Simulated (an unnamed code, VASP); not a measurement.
# SiC: VASP beside the unnamed code

Aim: how closely do two programs agree when they are given the same cell, functional and k mesh? The cell is taken from a series of runs on this material, whose earlier steps may have relaxed, scaled, displaced or heated it; both programs get it as it stands.

Method: plane waves, with VASP 6.6.1 beside it; PBE, in the unnamed code.

## 1. The structure

The cell holds 2 atoms: 1 Si and 1 C. Cell: a = 3.035 Å, b = 3.081 Å, c = 23.800 Å, α = 90.0°, β = 90.0°, γ = 119.5°. Vacuum lies along c.

## 2. The unnamed code: zone-centre phonons, PBE

The unnamed code runs on its PAW soft_1 files.

Second derivatives magnify differences that forces hide, and they need a tight electronic threshold.

Contents of input.yaml:

```yaml
crystal:
  lattice:
    - [3.0346962947, 0.0, 0.0]
    - [-1.5173481473, 2.6817592694, 0.0]
    - [0.0, 0.0, 23.8]
  atoms:
    - { symbol: Si, position: [0.3344467299, 0.6688934597, 0.4201680672] }
    - { symbol: C, position: [0.6655532701, 0.3311065403, 0.4201680672] }
  periodic: [true, true, false]
kpoints:
  mp_grid: { grid: [9, 9, 1] }
hamiltonian:
  xc: pbe
  pseudopotentials: { kind: paw, paw: { folder: soft_1 } }
scf:
  occupations: { method: fixed }
output:
  eigenvalues: true
phonons:
  method: dfpt
```

Command:

```bash
$ dft run input.yaml --threads 4 --pin off --max-ram 16384MiB --backend cpu --events-out ev --progress --plain --runs-dir out
```

Numbers of over 12 decimals in the logs are rounded to 6 here.

The program printed:

```text
Warning: crystal.symmetry: narrowed to the stabiliser of the run's FFT grids — unitary ops 4 → 2. A phonons.method: dfpt run fills in the rows of the dynamical matrix that it does not solve by its symmetry operations, which is exact only for operations that map its FFT grids onto themselves: filled in by any other, the frequencies could depend on the order in which like atoms are typed, or, by more than the grids' own error, on where the crystal sits among the grids' points. Excluded: 2 operations. The run can therefore solve more perturbations, solve them on more k-points, or both, and cost more. [rest of the remark cut]
Engine: dft, aarch64-unknown-linux-gnu
Pseudopotentials: kind: paw
Pseudopotential: Si, paw, valence charge 4, recommended cutoff 420 eV (normal), soft_1/Si.paw
Pseudopotential: C, paw, valence charge 4, recommended cutoff 420 eV (normal), soft_1/C.paw
Functional definition: PBE
  parameter kappa = 0.804
  parameter beta = 0.066725
  exchange = pbe_x(kappa = kappa, mu = beta*pi^2/3)
  correlation = pbe_c(beta = beta)
Crystal: 2 atoms, lattice volume = 193.692 Å³
Basis set: ecut = 420 eV, 3747 PW (Γ), exchange–correlation on 48×48×320 points (8 copies of the dense FFT grid, shifted against one another)
Bands: 8, of which v1, the nominal top of the filled ones, is band 4 counted from 1 (3 counted from 0)
Symmetry: 4 space group operations
k-points: 25 of 81 (irreducible under 2 space group operations, time reversal used)
Non-local potential: Si, projectors of the file, l = 0: 2, l = 1: 2, l = 2: 1
Non-local potential: C, projectors of the file, l = 0: 2, l = 1: 2, l = 2: 1
PAW form: soft (Blöchl's): semilocal exchange-correlation on the pseudo side does not see the compensation charge
PAW one-centre angular grid: Si, 110 points (default); XC on 64 Gauss nodes
PAW one-centre angular grid: C, 110 points (default); XC on 64 Gauss nodes
Initial density: superposition of atomic densities (neutral atoms: chi_scale 0, normalization atom)
Initial wavefunctions: pseudopotential atomic-orbital guess
Functional: x = pbe(κ = 0.804, μ = 0.219515), c = pbe(β = 0.066725)
SCF iter   1: F=—  HF=-889.071248 eV  |F-HF|=—  |Δ(HF+E_count)|=         —  Δρ=5.87e-2  dr2=9.57e0  ethr=3.10e-3  ⟨swp⟩=7.6  Hψ=1867  notcnv=0  defer=49
preconditioner: auto → none  [insulator: Δε(μ)=5.068 eV  Ē_g=13.720 eV  n_scr=12 (ndim 8)  ℏωp=7.5 eV  f_vac=0.763  ε∞_Penn≈1.3]
SCF iter   2: F=—  HF=-886.495452 eV  |F-HF|=—  |Δ(HF+E_count)|=    2.58e0  Δρ=2.72e-2  dr2=1.23e0  ethr=3.10e-3  ⟨swp⟩=5.7  Hψ=946  notcnv=0  defer=47
SCF iter   3: F=—  HF=-886.150051 eV  |F-HF|=—  |Δ(HF+E_count)|=   3.45e-1  Δρ=8.31e-3  dr2=7.16e-2  ethr=3.10e-3  ⟨swp⟩=2.9  Hψ=503  notcnv=0  defer=47
SCF iter   4: F=—  HF=-886.137723 eV  |F-HF|=—  |Δ(HF+E_count)|=   1.23e-2  Δρ=5.08e-4  dr2=3.71e-4  ethr=8.95e-4  ⟨swp⟩=3.3  Hψ=433  notcnv=0  defer=50
SCF iter   5: F=—  HF=-886.137876 eV  |F-HF|=—  |Δ(HF+E_count)|=   1.53e-4  Δρ=1.47e-4  dr2=2.72e-5  ethr=4.64e-6  ⟨swp⟩=3.6  Hψ=490  notcnv=0  defer=50
SCF iter   6: F=—  HF=-886.137882 eV  |F-HF|=—  |Δ(HF+E_count)|=   5.96e-6  Δρ=2.24e-5  dr2=4.76e-7  ethr=3.40e-7  ⟨swp⟩=2.7  Hψ=329  notcnv=0  defer=50
SCF iter   7: F=—  HF=-886.137889 eV  |F-HF|=—  |Δ(HF+E_count)|=   6.94e-6  Δρ=3.18e-6  dr2=1.25e-8  ethr=5.95e-9  ⟨swp⟩=3.2  Hψ=388  notcnv=0  defer=50
SCF iter   8: F=—  HF=-886.137889 eV  |F-HF|=—  |Δ(HF+E_count)|=   8.63e-9  Δρ=7.07e-7  dr2=7.91e-10  ethr=1.57e-10  ⟨swp⟩=3.0  Hψ=367  notcnv=0  defer=50
SCF iter   9: F=-886.137889 eV  HF=-886.137889 eV  |F-HF|=9.78e-12  |Δ(HF+E_count)|=  1.21e-10  Δρ=1.62e-7  dr2=3.42e-11  ethr=1.25e-12  ⟨swp⟩=19.9  Hψ=2480  notcnv=0
SCF 1 converged in 9 iterations: F = -886.137889 eV  dr2 = 3.42e-11
  greatest PAW one-centre occupation: 0.657 electrons in one spin orbital (limit 2), on the C atom at site 1 (counted from 0), in its partial waves of l = 0
DFPT response loops at Γ: preconditioner auto → none (the input reference at scf.mixing.eps_inf says where Resta's filter doesn't serve); β = 0.50; Broyden in place of MSR1
SCF converged after 9 iterations
Free energy (F): -886.137889 eV
Harris-Foulkes:  -886.137889 eV  (|F-HF|=9.78e-12)
Internal energy: -886.137889 eV  (E = F + TS)
E sigma→0 (E₀):  -886.137889 eV
Fermi energy:    -5.016714 eV
--- Per-component energies (eV) ---
  E_band       = -85.168549
  E_kinetic    = 130.453593
  E_local      = -3916.350678  (includes V_loc(G=0)·N_el)
  E_nonlocal   = 46.310246
  E_hartree    = 1885.092555
  E_xc         = -104.073271
  E_vxc        = -106.354873  (∫ρ·V_xc dr)
  E_paw        = -611.697638  (= ΣΔE_a)
  E_vpaw       = -9.411957  (= ΣTr[D̂ρ^β])
  E_aug_tail   = 0.000052  (compensation charges beyond the density's cutoff)
  E_ewald      = 1684.127252
  E_smearing   = -0.000000  (= −TS)
  E_closure    = 0.000000  (closes the sum)
  Σ components = -886.137889   (vs F -886.137889, Δ=0.00e0)
--- Band table (eV; the first three rows and the last of 25) ---
  k-point 0: bands = ["-18.8210", "-8.8631", "-6.4216", "-6.1782", "-1.9158 (-1.9158°)", "-0.3175 (-0.3271°)", "0.2756", "0.7626"]
  k-point 1: bands = ["-18.6185", "-8.6502", "-7.2766", "-6.4009", "-1.6012 (-1.6012°)", "-0.0858 (-0.0940°)", "0.5523", "0.9960"]
  k-point 2: bands = ["-18.0236", "-9.1194", "-8.0248", "-6.8894", "-0.9162 (-0.9162°)", "0.4548 (0.4527°)", "0.9700", "1.4663"]
  k-point 24: bands = ["-16.4776", "-11.1782", "-9.1975", "-6.4092", "-0.8920", "0.8509", "2.0821", "2.8294"]
  ° read free of the cell's end (the report's vacuum.weakly_bound_levels)
--- Phonons (Γ-DFPT): 6 representative perturbations + reference, on 25 of 81 k-points (Σ response iterations 25) ---
  ASR residual: 4.045e-4 → 0.000e0 eV/Å²; symmetrization residual: 1.603e-6 eV/Å²
  The last average, over the group as it would stand without the narrowing to the FFT grids, took up to 4.461e-8 eV/Å² of the zone centre's force constants
  ASR residual per site (eV/Å²): 9.49e-5 4.04e-4
  Γ frequencies (cm⁻¹): 0.00 0.00 0.00 418.29 1023.09 1025.59
  non-analytic LO–TO correction: not included (Born effective charges unavailable; polar crystals: no LO–TO splitting at Γ)
```

Run time: 6.3 s. Hardware: 4 threads of Arm Neoverse V2, shared host; peak memory 0.54 GiB.

## 3. VASP: zone-centre phonons, PBE

The same cell, functional and mesh now go to VASP, with its own data sets.

Lines of VASP's logs that name or quote its potential files are left out.

Contents of INCAR:

```
SYSTEM = SiC
PREC = Accurate
ENCUT = 600
EDIFF = 1E-08
NELM = 120
ISMEAR = 0
SIGMA = 0.01
LREAL = .FALSE.
ALGO = Normal
GGA = PE
NBANDS = 10
LORBIT = 11
LWAVE = .FALSE.
LCHARG = .FALSE.
ISIF = 2
LDIPOL = .TRUE.
IDIPOL = 3
DIPOL = 0.5 0.5 0.42
LVHAR = .TRUE.
IBRION = 8
LASPH = .TRUE.
GGA_COMPAT = .FALSE.
EFERMI = MIDGAP
NELMDL = -8
KPAR = 2
```

Contents of POSCAR:

```
SiC
1.0
    3.0346962947      0.0000000000      0.0000000000
   -1.5173481473      2.6817592694      0.0000000000
    0.0000000000      0.0000000000     23.8000000000
Si C
1 1
Direct
    0.3344467299      0.6688934597      0.4201680672
    0.6655532701      0.3311065403      0.4201680672
```

Contents of KPOINTS:

```
Automatic mesh
0
Gamma
9 9 1
0 0 0
```

PAW data sets: Si and C (PBE family, release 64).

Command:

```bash
$ mpirun -np 2 vasp_std
```

The program printed:

```text
[banner, memory and clock lines left out]
running    2 mpi-ranks, on    1 nodes
 distrk:  each k-point on    1 cores,    2 groups
 distr:  one band on    1 cores,    1 groups

 POSCAR found type information on POSCAR SiC
 POSCAR found :  2 types and       2 ions
 LDA part: xc-table for (Slater+PW92), standard interpolation
 POSCAR, INCAR and KPOINTS ok, starting setup
 FFT: planning ... GRIDC
 FFT: planning ... GRID_SOFT
 FFT: planning ... GRID
 WAVECAR not read
 entering main loop
       N       E                     dE             d eps       ncg     rms          rms(c)
DAV:   1     0.552242676923E+02    0.55224E+02   -0.28156E+03   500   0.589E+02
DAV:   2    -0.877411908057E+01   -0.63998E+02   -0.55652E+02   714   0.104E+02
DAV:   3    -0.168896650140E+02   -0.81155E+01   -0.80953E+01   766   0.464E+01
DAV:   4    -0.170312448858E+02   -0.14158E+00   -0.14157E+00   764   0.690E+00
DAV:   5    -0.170316561086E+02   -0.41122E-03   -0.41120E-03   780   0.441E-01
DAV:   6    -0.170316590669E+02   -0.29582E-05   -0.29582E-05   780   0.283E-02
DAV:   7    -0.170316590757E+02   -0.88087E-08   -0.87718E-08   834   0.157E-03
DAV:   8    -0.170316590757E+02   -0.45247E-10   -0.76438E-10   804   0.121E-04    0.100E+01
DAV:   9    -0.142186045882E+02    0.28131E+01   -0.13010E+01   632   0.156E+01    0.387E+00
DAV:  10    -0.141028451816E+02    0.11576E+00   -0.36591E-01   808   0.340E+00    0.201E+00
DAV:  11    -0.140453792667E+02    0.57466E-01   -0.82628E-02   812   0.160E+00    0.375E-01
DAV:  12    -0.140392208340E+02    0.61584E-02   -0.62876E-03   810   0.388E-01    0.191E-01
DAV:  13    -0.140342008865E+02    0.50199E-02   -0.44841E-03   732   0.267E-01    0.786E-02
DAV:  14    -0.140341105051E+02    0.90381E-04   -0.37303E-04   760   0.103E-01    0.488E-02
[...]
DAV:  21    -0.140360939922E+02   -0.53973E-04   -0.37788E-06   654   0.718E-03    0.239E-03
DAV:  22    -0.140361040727E+02   -0.10080E-04   -0.35972E-07   688   0.240E-03    0.231E-03
DAV:  23    -0.140361074235E+02   -0.33508E-05   -0.93757E-08   708   0.119E-03    0.177E-04
DAV:  24    -0.140361083699E+02   -0.94643E-06   -0.84670E-09   728   0.403E-04    0.288E-04
DAV:  25    -0.140361087876E+02   -0.41769E-06   -0.50668E-09   652   0.242E-04    0.140E-04
DAV:  26    -0.140361088347E+02   -0.47115E-07   -0.79285E-10   668   0.127E-04    0.294E-05
DAV:  27    -0.140361088464E+02   -0.11688E-07   -0.17812E-10   612   0.552E-05    0.876E-06
DAV:  28    -0.140361088461E+02    0.33629E-09    0.61074E-12   650   0.147E-05
   1 F= -.14036109E+02 E0= -.14036109E+02  d E =0.000000E+00
 Linear response reoptimize wavefunctions to high precision
DAV:   1    -0.140361088459E+02    0.11858E-09    0.92647E-12   618   0.114E-05
DAV:   2    -0.140361088459E+02    0.35925E-10    0.21696E-11   778   0.163E-06
 Linear response DOF=           6
 Linear response progress:
  Degree of freedom:   1/  6
       N       E                     dE             d eps       ncg     rms          rms(c)
RMM:   1    -0.184118823315E-01   -0.18412E-01    0.36453E-03  1825   0.995E-01
RMM:   2    -0.168150063929E-01    0.15969E-02   -0.12955E-03  1470   0.241E-01    0.185E-01
RMM:   3    -0.165949905880E-01    0.22002E-03   -0.29939E-04  1280   0.103E-01    0.103E-01
RMM:   4    -0.167130755239E-01   -0.11808E-03   -0.25856E-04  1429   0.941E-02    0.123E-02
RMM:   5    -0.166633020428E-01    0.49773E-04   -0.11947E-05  1388   0.211E-02    0.332E-03
RMM:   6    -0.166622164432E-01    0.10856E-05   -0.32812E-07  1438   0.454E-03    0.150E-03
RMM:   7    -0.166587586758E-01    0.34578E-05   -0.11273E-08  1563   0.103E-03    0.119E-04
RMM:   8    -0.166588241288E-01   -0.65453E-07    0.18259E-08  1611   0.246E-04    0.543E-05
RMM:   9    -0.166586798241E-01    0.14430E-06    0.10062E-08  1618   0.114E-04    0.142E-05
RMM:  10    -0.166586863350E-01   -0.65109E-08   -0.97661E-09  1705   0.378E-05    0.452E-06
 first order change of Fermi-energy   0.45298E-03
 force on displaced ion       1 direction 1 : -32.504   0.006   0.000
 Linear response progress:
  Degree of freedom:   2/  6
       N       E                     dE             d eps       ncg     rms          rms(c)
RMM:   1    -0.180445748735E-01   -0.18045E-01    0.13351E-02  1121   0.101E+00
RMM:   2    -0.171982920993E-01    0.84628E-03   -0.13909E-03   909   0.249E-01    0.187E-01
RMM:   3    -0.169845441273E-01    0.21375E-03   -0.32280E-04   786   0.105E-01    0.104E-01
RMM:   4    -0.171134015718E-01   -0.12886E-03   -0.27138E-04   920   0.945E-02    0.123E-02
RMM:   5    -0.170659187642E-01    0.47483E-04   -0.10615E-05   888   0.203E-02    0.369E-03
RMM:   6    -0.170604324495E-01    0.54863E-05   -0.36042E-07   924   0.473E-03    0.157E-03
RMM:   7    -0.170578411683E-01    0.25913E-05   -0.77898E-08   959   0.125E-03    0.187E-04
RMM:   8    -0.170580788274E-01   -0.23766E-06   -0.15108E-08   986   0.341E-04    0.634E-05
RMM:   9    -0.170580120253E-01    0.66802E-07   -0.56340E-09   985   0.992E-05    0.294E-05
RMM:  10    -0.170579307288E-01    0.81296E-07   -0.20708E-08  1012   0.645E-05    0.103E-05
RMM:  11    -0.170578990711E-01    0.31658E-07   -0.23316E-08  1044   0.285E-05    0.653E-06
RMM:  12    -0.170578659637E-01    0.33107E-07   -0.94106E-09  1075   0.383E-05    0.469E-06
RMM:  13    -0.170579031494E-01   -0.37186E-07   -0.99205E-09  1104   0.271E-05    0.254E-06
[...]
Degree of freedom:   3/  6
       N       E                     dE             d eps       ncg     rms          rms(c)
RMM:   1    -0.328654761307E-01   -0.32865E-01    0.95826E-03  1145   0.706E-01
RMM:   2    -0.329607714226E-01   -0.95295E-04   -0.56160E-04   969   0.153E-01    0.930E-02
RMM:   3    -0.318104594706E-01    0.11503E-02   -0.82177E-04   983   0.110E-01    0.538E-02
RMM:   4    -0.314538444015E-01    0.35662E-03   -0.35823E-04  1039   0.758E-02    0.238E-02
RMM:   5    -0.315546601579E-01   -0.10082E-03   -0.27536E-05  1032   0.295E-02    0.690E-03
RMM:   6    -0.316834665865E-01   -0.12881E-03   -0.12983E-05  1008   0.131E-02    0.279E-03
RMM:   7    -0.317702880458E-01   -0.86821E-04   -0.63234E-06  1039   0.826E-03    0.181E-03
RMM:   8    -0.317951696647E-01   -0.24882E-04   -0.63280E-06  1092   0.693E-03    0.662E-04
RMM:   9    -0.317929974165E-01    0.21722E-05   -0.13452E-06  1103   0.311E-03    0.331E-04
RMM:  10    -0.317844647098E-01    0.85327E-05   -0.30705E-07  1088   0.149E-03    0.196E-04
RMM:  11    -0.317773249401E-01    0.71398E-05   -0.11690E-07  1087   0.892E-04    0.661E-05
RMM:  12    -0.317742799464E-01    0.30450E-05   -0.23263E-08  1090   0.415E-04    0.297E-05
RMM:  13    -0.317737115136E-01    0.56843E-06   -0.35802E-09  1063   0.169E-04    0.169E-05
RMM:  14    -0.317739178330E-01   -0.20632E-06   -0.23125E-09  1048   0.873E-05    0.612E-06
RMM:  15    -0.317742961238E-01   -0.37829E-06   -0.44331E-09  1046   0.344E-05    0.491E-06
RMM:  16    -0.317751225064E-01   -0.82638E-06    0.26774E-10  1052   0.437E-05    0.287E-06
RMM:  17    -0.317752883629E-01   -0.16586E-06    0.47756E-10  1011   0.174E-05    0.225E-06
RMM:  18    -0.317753855733E-01   -0.97210E-07    0.14802E-08   985   0.184E-05    0.588E-07
RMM:  19    -0.317753912019E-01   -0.56286E-08    0.13085E-08   998   0.130E-05    0.226E-07
 first order change of Fermi-energy   0.65878E-01
 force on displaced ion       1 direction 3 :  -0.000  -0.000  -5.141
 Linear response progress:
  Degree of freedom:   4/  6
       N       E                     dE             d eps       ncg     rms          rms(c)
RMM:   1    -0.127996211179E+00   -0.12800E+00    0.11037E-01  1576   0.216E+00
RMM:   2    -0.128222467935E+00   -0.22626E-03   -0.67335E-03  1447   0.479E-01    0.241E-01
RMM:   3    -0.128095397975E+00    0.12707E-03   -0.16166E-03  1170   0.239E-01    0.121E-01
RMM:   4    -0.129346404958E+00   -0.12510E-02   -0.14210E-03  1231   0.204E-01    0.240E-02
RMM:   5    -0.129228106981E+00    0.11830E-03   -0.36940E-05  1285   0.413E-02    0.405E-03
RMM:   6    -0.129289110159E+00   -0.61003E-04   -0.33503E-06  1362   0.103E-02    0.131E-03
RMM:   7    -0.129277824405E+00    0.11286E-04   -0.24219E-07  1391   0.297E-03    0.361E-04
RMM:   8    -0.129282542539E+00   -0.47181E-05    0.24912E-09  1524   0.933E-04    0.791E-05
RMM:   9    -0.129281930516E+00    0.61202E-06    0.10805E-07  1594   0.292E-04    0.284E-05
RMM:  10    -0.129282447153E+00   -0.51664E-06    0.20170E-08  1641   0.110E-04    0.781E-06
RMM:  11    -0.129282383671E+00    0.63482E-07    0.43080E-08  1697   0.464E-05    0.154E-06
RMM:  12    -0.129282369534E+00    0.14137E-07    0.27520E-08  1728   0.291E-05    0.531E-07
RMM:  13    -0.129282370674E+00   -0.11402E-08    0.20232E-08  1607   0.248E-05    0.187E-07
 first order change of Fermi-energy  -0.85758E-03
 force on displaced ion       2 direction 1 : -32.501   0.020   0.000
 Linear response progress:
  Degree of freedom:   5/  6
       N       E                     dE             d eps       ncg     rms          rms(c)
RMM:   1    -0.127292358357E+00   -0.12729E+00    0.11924E-01   981   0.216E+00
RMM:   2    -0.127981316006E+00   -0.68896E-03   -0.53520E-03   880   0.466E-01    0.243E-01
RMM:   3    -0.127735621739E+00    0.24569E-03   -0.17140E-03   722   0.243E-01    0.122E-01
RMM:   4    -0.128963487312E+00   -0.12279E-02   -0.15212E-03   773   0.207E-01    0.240E-02
RMM:   5    -0.128818031836E+00    0.14546E-03   -0.38547E-05   805   0.421E-02    0.442E-03
RMM:   6    -0.128881338434E+00   -0.63307E-04   -0.35668E-06   869   0.109E-02    0.134E-03
RMM:   7    -0.128870595686E+00    0.10743E-04   -0.18828E-07   923   0.298E-03    0.458E-04
RMM:   8    -0.128877153868E+00   -0.65582E-05   -0.31318E-08   921   0.121E-03    0.147E-04
RMM:   9    -0.128875227600E+00    0.19263E-05    0.18357E-09   980   0.375E-04    0.439E-05
RMM:  10    -0.128875404228E+00   -0.17663E-06    0.97240E-09  1003   0.139E-04    0.159E-05
RMM:  11    -0.128875354971E+00    0.49257E-07    0.47579E-08  1028   0.539E-05    0.789E-06
RMM:  12    -0.128875331057E+00    0.23914E-07   -0.62131E-08  1062   0.591E-05    0.564E-06
RMM:  13    -0.128875267975E+00    0.63082E-07   -0.10769E-07  1074   0.367E-05    0.555E-06
RMM:  14    -0.128875307266E+00   -0.39292E-07   -0.25552E-08  1090   0.389E-05    0.140E-06
RMM:  15    -0.128875324714E+00   -0.17448E-07   -0.41374E-08  1071   0.292E-05    0.976E-07
RMM:  16    -0.128875311854E+00    0.12860E-07   -0.18191E-08  1070   0.303E-05    0.560E-07
RMM:  17    -0.128875312515E+00   -0.66120E-09   -0.44783E-08  1069   0.283E-05    0.284E-07
 first order change of Fermi-energy   0.17901E+01
 force on displaced ion       2 direction 2 :  -0.000 -32.345   0.000
 Linear response progress:
  Degree of freedom:   6/  6
       N       E                     dE             d eps       ncg     rms          rms(c)
RMM:   1    -0.134597436439E+00   -0.13460E+00    0.19039E-02  1140   0.179E+00
RMM:   2    -0.134430433716E+00    0.16700E-03   -0.12814E-03   961   0.226E-01    0.157E-01
RMM:   3    -0.134597609157E+00   -0.16718E-03   -0.49612E-04   833   0.125E-01    0.807E-02
RMM:   4    -0.135216003703E+00   -0.61839E-03   -0.31620E-04   938   0.103E-01    0.116E-02
RMM:   5    -0.135233251616E+00   -0.17248E-04   -0.29684E-05   985   0.268E-02    0.498E-03
RMM:   6    -0.135326383979E+00   -0.93132E-04   -0.26915E-06   956   0.924E-03    0.238E-03
RMM:   7    -0.135329268893E+00   -0.28849E-05   -0.12490E-06   917   0.485E-03    0.111E-03
RMM:   8    -0.135385002477E+00   -0.55734E-04   -0.21499E-06  1042   0.458E-03    0.452E-04
RMM:   9    -0.135382201030E+00    0.28014E-05   -0.13016E-07  1051   0.119E-03    0.304E-04
RMM:  10    -0.135384150980E+00   -0.19499E-05   -0.41995E-07  1068   0.162E-03    0.116E-04
RMM:  11    -0.135384151305E+00   -0.32476E-09   -0.39993E-08  1079   0.560E-04    0.754E-05
 first order change of Fermi-energy   0.75317E-01
 force on displaced ion       2 direction 3 :   0.000   0.001  -5.773
 Linear response finished
```

## Rerun: the dipole correction in a response run

The input of VASP's phonon run in step 3 combines linear response (IBRION = 8) with the dipole correction (LDIPOL). VASP doesn't warn of that, but in this version the combination can spoil the modes that move atoms along the normal. The modes show it: a free slab can be moved in any direction at no cost, so three of them must be zero, yet only two lie within 10 cm⁻¹ of zero.

The rerun leaves the dipole correction out. Changes to INCAR:

```diff
-LDIPOL = .TRUE.
-IDIPOL = 3
-DIPOL = 0.5 0.5 0.42
-LVHAR = .TRUE.
-KPAR = 2
+KPAR = 4
```

KPAR shares the k points among the ranks. Before and after:

| run | LDIPOL |
| --- | --- |
| first run | on |
| rerun | off |
| finite displacements | on |

The modes in cm⁻¹, with imaginary ones negative and each column sorted, so that a row need not be the same vibration throughout:

| no. | first run | rerun | finite displacements | unnamed code, unchanged |
| --- | --- | --- | --- | --- |
| 1 | -11.0 | -0.1 | 0.0 | 0.0 |
| 2 | -0.1 | 0.0 | 0.0 | 0.0 |
| 3 | 0.0 | 0.0 | 0.0 | 0.0 |
| 4 | 425.0 | 417.7 | 420.0 | 418.3 |
| 5 | 1022.4 | 1022.4 | 1022.5 | 1023.1 |
| 6 | 1025.0 | 1025.0 | 1025.1 | 1025.6 |

Finite displacements (IBRION = 6) are an independent check, and do work with the dipole correction. Row by row, the rerun and that check differ by at most 2.3 cm⁻¹. The first run was on 2 MPI ranks of Intel Xeon Platinum 8259CL at 2.50GHz (Skylake/Cascade Lake), shared host. The new runs used another build of VASP 6.6.1, on 4 MPI ranks of AMD EPYC (Zen 3) in a virtual machine, shared host.

Row by row, the first run and the rerun differ most at no. 1 (-11.0 against -0.1 cm⁻¹). Row by row, the rerun and the unnamed code differ by at most 0.7 cm⁻¹. The new values replace the first ones. The other numbers above are still those of the first settings.

(Continued in part 2 of 2.)

[Lines on the potential files, build, host, timing and source positions are cut from VASP's logs without a mark.]

[Logs are printed without paths, hosts, clocks, repeated set-up lines and the standing remarks that a program may print on its own settings, such as how far it seeks lower states.]

[Hosts, paths, dates, database ids (printed as entryN), source tags and the programs' standing remarks are cut or masked in the printed files.]

[VASP runs that did not converge can be left out without a line of their own.]
